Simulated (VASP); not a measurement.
# ZrSe₂: G0W0 on PBE, by volume over the given one and cell

ZrSe₂, P-3m1 (no. 164), 3 atoms in the cell. PBE, GW; PAW potentials Zr_sv_GW, Se_GW (PBE set).

| Volume over the given one | Cell | Quasiparticle gap on the mesh (eV) | Gap of the starting point on the mesh (eV) | Quasiparticle gap at the zone centre (eV) | Starting gap at the zone centre (eV) | Correction of the gap between the band edges on the mesh (eV) | Time (s) |
|---|---|---|---|---|---|---|---|
| 0.94 | scale = 0.94 | 0.83 | 0.22 | 1.42 | 0.64 | 0.61 | 32 |
| 0.97 | scale = 0.97 | 0.87 | 0.24 | 1.46 | 0.66 | 0.63 | 31 |
| 1 | as given | 0.91 | 0.26 | 1.48 | 0.67 | 0.65 | 32 |
| 1.03 | scale = 1.03 | 0.95 | 0.27 | 1.52 | 0.68 | 0.68 | 32 |

Limits: band edges that lie off the 2 × 2 × 1 mesh are missed; row 1: the dielectric constant, 69, is that of the 2 × 2 × 1 mesh and far above the crystal's own; row 2: the dielectric constant, 63, is that of the 2 × 2 × 1 mesh and far above the crystal's own; row 3: the dielectric constant, 57, is that of the 2 × 2 × 1 mesh and far above the crystal's own; row 4: the dielectric constant, 52, is that of the 2 × 2 × 1 mesh and far above the crystal's own.

## Input of the first row

INCAR.step1:
```
  ALGO = Normal
  EDIFF = 1E-8
  ENCUT = 400
  GGA = PE
  ISMEAR = 0
  LASPH = T
  LCHARG = F
  LREAL = F
  LWAVE = T
  NELM = 150
  PREC = Accurate
  SIGMA = 0.05
```

INCAR.step2, as INCAR.step1 but for:
```
- ALGO = Normal
- NELM = 150
+ ALGO = Exact
+ ISTART = 1
+ LOPTICS = T
+ NBANDS = 256
+ NELM = 1
```

INCAR.step3:
```
  ALGO = EVGW0
  ENCUT = 400
  ENCUTGW = 130
  GGA = PE
  ISMEAR = 0
  ISTART = 1
  LASPH = T
  LCHARG = F
  LREAL = F
  LWAVE = F
  NBANDS = 256
  NBANDSGW = 16
  NELMGW = 1
  NOMEGA = 48
  PREC = Accurate
  PRECFOCK = Fast
  SIGMA = 0.05
```

KPOINTS:
```
k-points
0
Gamma
  2 2 1
```

POSCAR:
```
ZrSe2
1.0
    3.7204680409      0.0000000000      0.0000000000
   -1.8602340205      3.2220198374      0.0000000000
    0.0000000000      0.0000000000      6.0655971852
Zr Se
1 2
Direct
    0.0000000000      0.0000000000      0.0000000000
    0.6666666667      0.3333333333      0.7500000000
    0.3333333333      0.6666666667      0.2500000000
```

Commands (each step's output is kept before the next begins):
```
cat potpaw_PBE.64/Zr_sv_GW/POTCAR potpaw_PBE.64/Se_GW/POTCAR > POTCAR
cp INCAR.step1 INCAR
mpirun -np 4 vasp_std > vasp.out
cp INCAR.step2 INCAR
mpirun -np 4 vasp_std > vasp.out
cp INCAR.step3 INCAR
mpirun -np 4 vasp_std > vasp.out
```

VASP 6.6.1 took 32 s on 4 cores (Intel Xeon Platinum 8375C @ 2.90GHz (Ice Lake)), a shared host.

Follow-up:

The output of the VASP runs behind these results holds a warning:

```
Automatic setting of frequency mesh for GW failed. Frequency mesh
properly not suitable for determining QP energies. Consider
increasing number of kpoints.
```

The frequency grid is too coarse. The warning speaks of k-points, but it appears when OMEGAMAX/NOMEGA is more than about half the Kohn–Sham gap, and a denser frequency grid ends it on the same k mesh.

The runs in the next table were repeated with the change shown and all else as before, and then once more to test whether that is enough. The warning no longer appears.

| run | change | quantity | first run | second run | third run |
| --- | --- | --- | --- | --- | --- |
| ZrSe2, PBE, 2×2×1 mesh, input cell of 26.56 Å³ per atom | NOMEGA 48 → 240, OMEGAMAX default → 30, then NOMEGA 368 | quasiparticle gap (eV) | 0.95 | 0.78 | 0.79 |
| ZrSe2, PBE, 2×2×1 mesh, input cell of 25.78 Å³ per atom | NOMEGA 48 → 256, OMEGAMAX default → 30, then NOMEGA 384 | quasiparticle gap (eV) | 0.91 | 0.74 | 0.78 |
| ZrSe2, PBE, 2×2×1 mesh, input cell of 24.24 Å³ per atom | NOMEGA 48 → 304, OMEGAMAX default → 30, then NOMEGA 464 | quasiparticle gap (eV) | 0.83 | 0.68 | 0.72 |
| ZrSe2, PBE, 2×2×1 mesh, input cell of 25.01 Å³ per atom | NOMEGA 48 → 272, OMEGAMAX default → 30, then NOMEGA 416 | quasiparticle gap (eV) | 0.87 | 0.73 | 0.73 |

The first change moves the values by up to 0.17 eV, and the next by up to 0.04 eV, which is a guide to the uncertainty that this setting still leaves. The k mesh, the bands and the response cutoff are unchanged, so this says nothing about their convergence.

All runs used VASP 6.6.1, the later ones in a build with local bug fixes that don't change this comparison. The second runs took 33 s to 78 s each on one core of an Intel Xeon, on a shared host.
